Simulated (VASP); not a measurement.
# CsMgBiO3 in VASP: a series of runs, part 2 of 2

VASP 6.6.1.

## 4. Single point, PBE

INCAR reads:

```
SYSTEM = CsMgBiO3
PREC = Accurate
ENCUT = 520
EDIFF = 1E-6
ISMEAR = 0
SIGMA = 0.01
LREAL = .FALSE.
LASPH = .TRUE.
NELM = 120
ALGO = Normal
ISIF = 2
LWAVE = .FALSE.
LCHARG = .TRUE.
GGA = PE
LELF = .TRUE.
LVHAR = .TRUE.
NBANDS = 35
GGA_COMPAT = .FALSE.
```

KPOINTS reads:

```
regular mesh
0
G
  2 2 2
  0 0 0
```

POSCAR reads:

```
CsMgBiO3
1.0
    3.2305168900      1.8651397900      3.7970092100
   -3.2305168900      1.8651397900      3.7970092100
    0.0000000000     -3.7302795900      3.7970092100
Cs Mg Bi O
1 1 1 3
Direct
    0.9164131885      0.9211604164      0.9169309069
    0.3016526637      0.2999869860      0.3036681360
    0.5657468515      0.5643613147      0.5652988354
    0.4988205389      0.9785728674      0.4801975789
    0.4846052627      0.4895478154      0.9849617379
    0.9837737650      0.4802726055      0.5005319561
```

Potentials or basis: VASP PAW PBE potentials, release 64 (Cs_sv, Mg_sv, Bi_d, O).

Run with:

```
cat potpaw_PBE.64/Cs_sv/POTCAR potpaw_PBE.64/Mg_sv/POTCAR potpaw_PBE.64/Bi_d/POTCAR potpaw_PBE.64/O/POTCAR > POTCAR
mpirun -np 1 vasp_std > vasp.out
```

OUTCAR:

```text
SYSTEM = CsMgBiO3
   PREC = Accurate
   ENCUT = 520
   EDIFF = 1E-6
   ISMEAR = 0
   LREAL = .FALSE.
   LASPH = .TRUE.
   NELM = 120
   ISIF = 2
   GGA = PE

 ion  position               nearest neighbor table
   1  0.916  0.921  0.917-
   2  0.302  0.300  0.304-   5 1.89   6 1.90   4 1.91   3 3.00
   3  0.566  0.564  0.565-   4 2.08   6 2.10   5 2.11   2 3.00
   4  0.499  0.979  0.480-   2 1.91   3 2.08
   5  0.485  0.490  0.985-   2 1.89   3 2.11
   6  0.984  0.480  0.501-   2 1.90   3 2.10

  LATTYP: Found a trigonal (rhomboedric) cell.
 ALAT       =     5.3228060977
 COS(alpha) =     0.2632964948

  Lattice vectors:

 A1 = (   3.2305168900,   1.8651397900,   3.7970092100)
 A2 = (  -3.2305168900,   1.8651397900,   3.7970092100)
 A3 = (   0.0000000000,  -3.7302795900,   3.7970092100)

Analysis of symmetry for initial positions (statically):
=====================================================================
 Subroutine PRICEL returns:
 Original cell was already a primitive cell.

 Routine SETGRP: Setting up the symmetry group for a
 trigonal (rhombohedral) supercell.

 Subroutine GETGRP returns: Found  1 space group operations
 (whereof  1 operations were pure point group operations)
 out of a pool of 12 trial point group operations.

The static configuration has the point symmetry C_1 .

Analysis of symmetry for dynamics (positions and initial velocities):
=====================================================================
 Subroutine PRICEL returns:
 Original cell was already a primitive cell.

 Routine SETGRP: Setting up the symmetry group for a
 trigonal (rhombohedral) supercell.

 Subroutine GETGRP returns: Found  1 space group operations
 (whereof  1 operations were pure point group operations)
 out of a pool of 12 trial point group operations.

[... 109 lines left out ...]
   IMIX   =      4    mixing-type and parameters
     AMIX     =   0.40;   BMIX     =  1.00
     AMIX_MAG =   1.60;   BMIX_MAG =  1.00
  volume/ion in A,a.u.               =      22.88       154.39
  Fermi-wavevector in a.u.,A,eV,Ry     =   1.184542  2.238460 19.090879  1.403140
  Thomas-Fermi vector in A             =   2.320754
   LORBIT       =      0    0 simple, 1 ext, 2 COOP (PROOUT), +10 PAW based schemes
   GGA     = PE    functional components
   LHFCALC =     F    Hartree Fock is set to
   AEXX    =    0.0000 exact exchange contribution
   IVDW    =     0    specifies the selected vdW correction
   LEPSILON=     F    determine dielectric tensor
   LRPA    =     F    only Hartree local field effects (RPA)
 non-spin polarized calculation
 Gauss-broadening in eV      SIGMA  =   0.01
  energy-cutoff  :      520.00
  volume of cell :      137.27
 maximum number of plane-waves:      3698
 NGX is ok and might be reduce to    40
   NGX = 19   NGY = 19   NGZ = 19

 number of electron      51.9999993 magnetization

 Free energy of the ion-electron system (eV)
  ---------------------------------------------------
  ext. energy  EPLUGINS =         0.00000000
  ---------------------------------------------------
  free energy    TOTEN  =       -30.34779364 eV

  energy without entropy =      -30.34779364  energy(sigma->0) =      -30.34779364

 E-fermi :   1.8467     XC(G=0):  -8.4505

 val. band max:        1.7615141642   @ k =   0.5000   0.5000   0.5000
 cond. band min:       4.2803169817   @ k =   0.5000   0.5000   0.5000
 fundamental gap:      2.5188028175
 Fermi energy:         1.8467289580

 k-point     1 :       0.0000    0.0000    0.0000
  band No.  band energies     occupation
      1     -71.9763      2.00000
      2     -38.8877      2.00000
      3     -38.6931      2.00000
      4     -38.6893      2.00000
      5     -20.5546      2.00000
      6     -20.5353      2.00000
[... 293 lines left out ...]
     34       9.8917      0.00000
     35       9.9129      0.00000

------------------------ aborting loop because EDIFF is reached ----------------------------------------

  FORCE on cell =-STRESS in cart. coord.  units (eV):
  Direction    XX          YY          ZZ          XY          YZ          ZX
  --------------------------------------------------------------------------------------
  -------------------------------------------------------------------------------------
  Total       -0.0345820     -0.0550420      1.4542341     -0.1024663      0.1998864     -0.2300192
  in kB       -0.4036313     -0.6424335     16.9733910     -1.1959564      2.3330155     -2.6847166
  external PRESSURE =       5.3091087 kB  Pullay stress =       0.0000000 kB

 VOLUME and BASIS-vectors are now :
 -----------------------------------------------------------------------------
  energy-cutoff  :      520.00
  volume of cell :      137.27
      direct lattice vectors                 reciprocal lattice vectors
     3.230516890  1.865139790  3.797009210     0.154773993  0.089358807  0.087788392
    -3.230516890  1.865139790  3.797009210    -0.154773993  0.089358807  0.087788392
     0.000000000 -3.730279590  3.797009210     0.000000000 -0.178717614  0.087788392

 POSITION                                       TOTAL-FORCE (eV/Angst)
 -----------------------------------------------------------------------------------
     -0.01534      0.00692     10.45888         0.043702     -0.027072     -0.062300
      0.00538     -0.01062      3.43746         0.020277     -0.055777     -0.039140
      0.00448     -0.00091      6.43748         0.187635     -0.157476      0.584306
     -1.54985      0.96427      7.43299         0.032350     -0.062167     -0.063841
     -0.01597     -1.85725      7.43878        -0.052878      0.414695     -0.206142
      1.62657      0.86353      7.45952        -0.231086     -0.112202     -0.212883
 -----------------------------------------------------------------------------------
    total drift:                                0.000618     -0.000575      0.001971

  FREE ENERGIE OF THE ION-ELECTRON SYSTEM (eV)
  ---------------------------------------------------
  free  energy   TOTEN  =       -30.3477936382 eV

  energy  without entropy=      -30.3477936382  energy(sigma->0) =      -30.34779364
```

It took 21 s on 1 thread of Intel Xeon 6975P-C (Granite Rapids), shared host; peak memory 0.25 GiB.

What came out:

* Free energy: -30.3478 eV
* Largest force: 0.634 eV/Å
* Band gap on the k mesh: 2.52 eV, direct

Forces on the atoms (eV/Å):
```
Cs   0.044 -0.027 -0.062
Mg   0.020 -0.056 -0.039
Bi   0.188 -0.157  0.584
O    0.032 -0.062 -0.064
O   -0.053  0.415 -0.206
O   -0.231 -0.112 -0.213
```

Caveat: the k points lie up to 0.63 Å⁻¹ apart; the cutoff is under 1.25 times the usual one of these potentials, so pressure, stress and relaxed cells hold a basis-set (Pulay) error; spin-orbit coupling is left out, which moves the levels of the heavy elements. A k mesh can miss the band edges.

## 5. The runs side by side

| task | potentials or basis | second run | gap on the mesh (eV) | largest force (eV/Å) |
| --- | --- | --- | --- | --- |
| single point | VASP PAW PBE potentials, release 64 (Cs_sv, Mg, Bi_d, O) | - | 2.51 | 0.62 |
| molecular dynamics | VASP PAW PBE potentials, release 64 (Cs_sv, Mg, Bi_d, O) | - | - | - |
| single point | VASP PAW PBE potentials, release 64 (Cs_sv, Mg_sv, Bi_d, O) | valence_matched | 2.52 | 0.63 |

Alike in all rows: level PBE; no spin polarisation; cell as given; k mesh 2 × 2 × 2; cutoff (eV) 520; smearing gaussian 0.01 eV.

Caveats: all runs use coarse meshes; spin-orbit coupling is left out, which moves the levels of the heavy elements; the cutoff is under 1.25 times the usual one of these potentials, so pressure, stress and relaxed cells hold a basis-set (Pulay) error (some runs).

Absolute energies hang on the potentials; compare differences alone.

Checking the settings:

A setting needs another look in one of the VASP runs behind these results (CsMgBiO3, PBE, 2×2×2 mesh, Cs_sv Mg_sv Bi_d). ENCUT = 520 eV leaves little margin over the default cutoff (ENMAX) of the Mg_sv potential. An incomplete basis shows most in the stress, where it acts as a false pressure (Pulay stress), and so also in a relaxed cell. The usual choice for stresses is about 1.3 times the largest ENMAX.

The run was repeated with this line in the INCAR, all else as before:

```
ENCUT = 650
```

|  | first run | second run |
| --- | --- | --- |
| pressure (GPa) | 0.53 | 0.68 |
| gap on the k mesh (eV) | 2.52 | 2.52 |
| largest force on an atom (eV/Å) | 0.634 | 0.637 |

Here the changes are small in absolute terms, which could only be known by checking.

Both runs used VASP 6.6.1, the later one in a build with local bug fixes that don't change this comparison. The second took 59 s on one core of an Intel Xeon 6975P-C, on a shared host.
